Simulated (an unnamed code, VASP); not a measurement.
## TiO2: VASP beside the unnamed code

Aim: how closely do two programs agree when they are given the same cell, functional and k mesh? The cell is taken from a series of runs on this material, whose earlier steps may have relaxed, scaled, displaced or heated it; both programs get it as it stands.

Method: plane waves, with VASP 6.6.1 beside it; PBE, in the unnamed code.

## (1) Starting point

The cell holds 3 atoms: 1 Ti and 2 O. Its edges and angles: a = 2.989 Å, b = 3.102 Å, c = 28.308 Å, α = 90.0°, β = 90.0°, γ = 118.8°. Vacuum lies along c.

## (2) the unnamed code: zone-centre phonons, PBE, pair 1

The unnamed code runs on its PAW soft_1 files.

Second derivatives magnify differences that forces hide, and they need a tight electronic threshold.

File input.yaml:

```yaml
crystal:
  lattice:
    - [2.9892727574, 0.0, 0.0]
    - [-1.4946363787, 2.7182254542, 0.0]
    - [0.0, 0.0, 28.308]
  atoms:
    - { symbol: Ti, position: [0.0, 0.0, 0.3532570298] }
    - { symbol: O, position: [0.334117971, 0.668235942, 0.3862883987] }
    - { symbol: O, position: [0.665882029, 0.331764058, 0.3202256609] }
  periodic: [true, true, false]
kpoints:
  mp_grid: { grid: [9, 9, 1] }
hamiltonian:
  xc: pbe
  pseudopotentials: { kind: paw, paw: { folder: soft_1 } }
scf:
  occupations: { method: fixed }
output:
  eigenvalues: true
phonons:
  method: dfpt
```

The run is started by

```console
dft run input.yaml --threads 4 --pin off --max-ram 16384MiB --backend cpu --events-out ev --progress --plain --runs-dir out
```

Numbers of over 12 decimals in the logs are rounded to 6 here.

The log of the run:

```text
Warning: crystal.symmetry: narrowed to the stabiliser of the run's FFT grids — unitary ops 4 → 2. A phonons.method: dfpt run fills in the rows of the dynamical matrix that it does not solve by its symmetry operations, which is exact only for operations that map its FFT grids onto themselves: filled in by any other, the frequencies could depend on the order in which like atoms are typed, or, by more than the grids' own error, on where the crystal sits among the grids' points. Excluded: 2 operations. The run can therefore solve more perturbations, solve them on more k-points, or both, and cost more. [rest of the remark cut]
Engine: dft, aarch64-unknown-linux-gnu
Pseudopotentials: kind: paw
Pseudopotential: Ti, paw, valence charge 12, recommended cutoff 420 eV (normal), soft_1/Ti.paw
Pseudopotential: O, paw, valence charge 6, recommended cutoff 420 eV (normal), soft_1/O.paw
Functional definition: PBE
  parameter kappa = 0.804
  parameter beta = 0.066725
  exchange = pbe_x(kappa = kappa, mu = beta*pi^2/3)
  correlation = pbe_c(beta = beta)
Crystal: 3 atoms, lattice volume = 230.017 Å³
Basis set: ecut = 420 eV, 4459 PW (Γ), exchange–correlation on 48×48×384 points (8 copies of the dense FFT grid, shifted against one another)
Bands: 16, of which v1, the nominal top of the filled ones, is band 12 counted from 1 (11 counted from 0)
Symmetry: 4 space group operations
k-points: 25 of 81 (irreducible under 2 space group operations, time reversal used)
Non-local potential: Ti, projectors of the file, l = 0: 3, l = 1: 2, l = 2: 3, l = 3: 1
Non-local potential: O, projectors of the file, l = 0: 2, l = 1: 2, l = 2: 1
PAW form: soft (Blöchl's): semilocal exchange-correlation on the pseudo side does not see the compensation charge
PAW one-centre angular grid: Ti, 590 points (default); XC on 64 Gauss nodes
PAW one-centre angular grid: O, 110 points (default); XC on 64 Gauss nodes
Initial density: superposition of atomic densities (neutral atoms: chi_scale 0, normalization atom)
Initial wavefunctions: pseudopotential atomic-orbital guess
Functional: x = pbe(κ = 0.804, μ = 0.219515), c = pbe(β = 0.066725)
SCF iter   1: F=—  HF=-3643.015051 eV  |F-HF|=—  |Δ(HF+E_count)|=         —  Δρ=8.95e-2  dr2=1.97e1  ethr=3.10e-3  ⟨swp⟩=6.3  Hψ=2319  notcnv=0  defer=45
preconditioner: auto → none  [insulator: Δε(μ)=6.606 eV  Ē_g=13.090 eV  n_scr=16 (ndim 8)  ℏωp=9.8 eV  f_vac=0.800  ε∞_Penn≈1.6]
SCF iter   2: F=—  HF=-3648.060169 eV  |F-HF|=—  |Δ(HF+E_count)|=    5.05e0  Δρ=2.46e-1  dr2=1.63e2  ethr=3.10e-3  ⟨swp⟩=5.7  Hψ=1683  notcnv=0  defer=39  recentre
SCF iter   3: F=—  HF=-3640.102409 eV  |F-HF|=—  |Δ(HF+E_count)|=    7.96e0  Δρ=5.48e-2  dr2=8.33e0  ethr=3.10e-3  ⟨swp⟩=5.0  Hψ=1540  notcnv=0  defer=43
SCF iter   4: F=—  HF=-3638.569392 eV  |F-HF|=—  |Δ(HF+E_count)|=    1.53e0  Δρ=2.33e-2  dr2=1.57e0  ethr=3.10e-3  ⟨swp⟩=3.2  Hψ=1150  notcnv=0  defer=44
SCF iter   5: F=—  HF=-3638.407468 eV  |F-HF|=—  |Δ(HF+E_count)|=   1.62e-1  Δρ=1.81e-2  dr2=9.37e-1  ethr=3.10e-3  ⟨swp⟩=3.6  Hψ=952  notcnv=0  defer=50
SCF iter   6: F=—  HF=-3638.339605 eV  |F-HF|=—  |Δ(HF+E_count)|=   6.79e-2  Δρ=1.43e-2  dr2=6.00e-1  ethr=3.10e-3  ⟨swp⟩=2.8  Hψ=825  notcnv=0  defer=40
SCF iter   7: F=—  HF=-3638.261378 eV  |F-HF|=—  |Δ(HF+E_count)|=   7.82e-2  Δρ=8.41e-3  dr2=2.07e-1  ethr=2.50e-3  ⟨swp⟩=2.1  Hψ=558  notcnv=0  defer=30
SCF iter   8: F=—  HF=-3638.237801 eV  |F-HF|=—  |Δ(HF+E_count)|=   2.36e-2  Δρ=1.00e-3  dr2=1.79e-3  ethr=8.61e-4  ⟨swp⟩=2.3  Hψ=745  notcnv=0  defer=28
SCF iter   9: F=—  HF=-3638.239500 eV  |F-HF|=—  |Δ(HF+E_count)|=   1.70e-3  Δρ=1.83e-3  dr2=1.03e-2  ethr=7.45e-6  ⟨swp⟩=3.6  Hψ=931  notcnv=0  defer=49
SCF iter  10: F=—  HF=-3638.237901 eV  |F-HF|=—  |Δ(HF+E_count)|=   1.60e-3  Δρ=6.92e-4  dr2=9.89e-4  ethr=7.45e-6  ⟨swp⟩=2.9  Hψ=721  notcnv=0  defer=50
SCF iter  11: F=—  HF=-3638.237677 eV  |F-HF|=—  |Δ(HF+E_count)|=   2.23e-4  Δρ=1.13e-4  dr2=3.22e-5  ethr=4.12e-6  ⟨swp⟩=2.9  Hψ=784  notcnv=0  defer=49
SCF iter  12: F=—  HF=-3638.237671 eV  |F-HF|=—  |Δ(HF+E_count)|=   6.76e-6  Δρ=3.16e-5  dr2=1.99e-6  ethr=1.34e-7  ⟨swp⟩=2.9  Hψ=699  notcnv=0  defer=49
SCF iter  13: F=—  HF=-3638.237701 eV  |F-HF|=—  |Δ(HF+E_count)|=   3.03e-5  Δρ=6.12e-6  dr2=6.02e-8  ethr=8.29e-9  ⟨swp⟩=3.0  Hψ=776  notcnv=0  defer=45
SCF iter  14: F=—  HF=-3638.237701 eV  |F-HF|=—  |Δ(HF+E_count)|=   1.32e-8  Δρ=1.01e-6  dr2=3.21e-9  ethr=2.51e-10  ⟨swp⟩=3.2  Hψ=835  notcnv=0  defer=43
SCF iter  15: F=—  HF=-3638.237701 eV  |F-HF|=—  |Δ(HF+E_count)|=  2.73e-10  Δρ=5.58e-7  dr2=5.24e-10  ethr=1.34e-11  ⟨swp⟩=3.4  Hψ=793  notcnv=0  defer=44
SCF iter  16: F=-3638.237701 eV  HF=-3638.237701 eV  |F-HF|=2.96e-11  |Δ(HF+E_count)|=  3.23e-11  Δρ=1.31e-7  dr2=3.01e-11  ethr=1.00e-12  ⟨swp⟩=15.6  Hψ=3655  notcnv=0
SCF 1 converged in 16 iterations: F = -3638.237701 eV  dr2 = 3.01e-11
  greatest PAW one-centre occupation: 0.999 electrons in one spin orbital (limit 2), on the Ti atom at site 0 (counted from 0), in its partial waves of l = 0
DFPT response loops at Γ: preconditioner auto → none (the input reference at scf.mixing.eps_inf says where Resta's filter doesn't serve); β = 0.50; Broyden in place of MSR1
SCF converged after 16 iterations
Free energy (F): -3638.237701 eV
Harris-Foulkes:  -3638.237701 eV  (|F-HF|=2.96e-11)
Internal energy: -3638.237701 eV  (E = F + TS)
E sigma→0 (E₀):  -3638.237701 eV
Fermi energy:    -8.105817 eV
--- Per-component energies (eV) ---
  E_band       = -594.449816
  E_kinetic    = 612.527843
  E_local      = -41022.489804  (includes V_loc(G=0)·N_el)
  E_nonlocal   = 161.014269
  E_hartree    = 20118.833337
  E_xc         = -259.403249
  E_vxc        = -328.165475  (∫ρ·V_xc dr)
  E_paw        = -1364.059293  (= ΣΔE_a)
  E_vpaw       = -255.005203  (= ΣTr[D̂ρ^β])
  E_aug_tail   = 0.001473  (compensation charges beyond the density's cutoff)
  E_ewald      = 18115.337723
  E_smearing   = -0.000000  (= −TS)
  E_closure    = 0.000000  (closes the sum)
  Σ components = -3638.237701   (vs F -3638.237701, Δ=0.00e0)
--- Band table (eV; the first three rows and the last of 25) ---
  k-point 0: bands = [... 8 lower, -11.5462, -8.7250, -8.4245, -8.2468, -5.6556, -5.4888, -3.9161, -1.6051]
  k-point 1: bands = [... 8 lower, -11.4176, -9.0020, -8.4802, -8.4599, -5.4655, -5.2714, -3.9701, -1.9882]
  k-point 2: bands = [... 8 lower, -11.1380, -9.8644, -8.8664, -8.2037, -5.1990, -4.8958, -4.1774, -2.5841]
  k-point 24: bands = [... 8 lower, -10.7027, -9.9834, -9.6604, -8.4140, -5.0285, -4.5196, -4.4433, -2.4228]
--- Phonons (Γ-DFPT): 9 representative perturbations + reference, on 25 of 81 k-points (Σ response iterations 45) ---
  ASR residual: 1.600e-4 → 0.000e0 eV/Å²; symmetrization residual: 6.765e-6 eV/Å²
  The last average, over the group as it would stand without the narrowing to the FFT grids, took up to 2.925e-6 eV/Å² of the zone centre's force constants
  ASR residual per site (eV/Å²): 1.60e-4 1.66e-5 1.70e-5
  Γ frequencies (cm⁻¹): -183.63 -74.26 0.00 0.00 0.00 448.58 479.47 555.54 588.73
  non-analytic LO–TO correction: not included (Born effective charges unavailable; polar crystals: no LO–TO splitting at Γ)
```

Elapsed: 27 s, on 4 threads of Arm Neoverse V1, shared host; peak memory 0.78 GiB.

(Continued in part 2 of 3.)

[Lines on the potential files, build, host, timing and source positions are cut from VASP's logs without a mark.]

[Logs are printed without paths, hosts, clocks, repeated set-up lines and the standing remarks that a program may print on its own settings, such as how far it seeks lower states.]

[Hosts, paths, dates, database ids (printed as entryN), source tags and the programs' standing remarks are cut or masked in the printed files.]

[VASP runs that did not converge can be left out without a line of their own.]
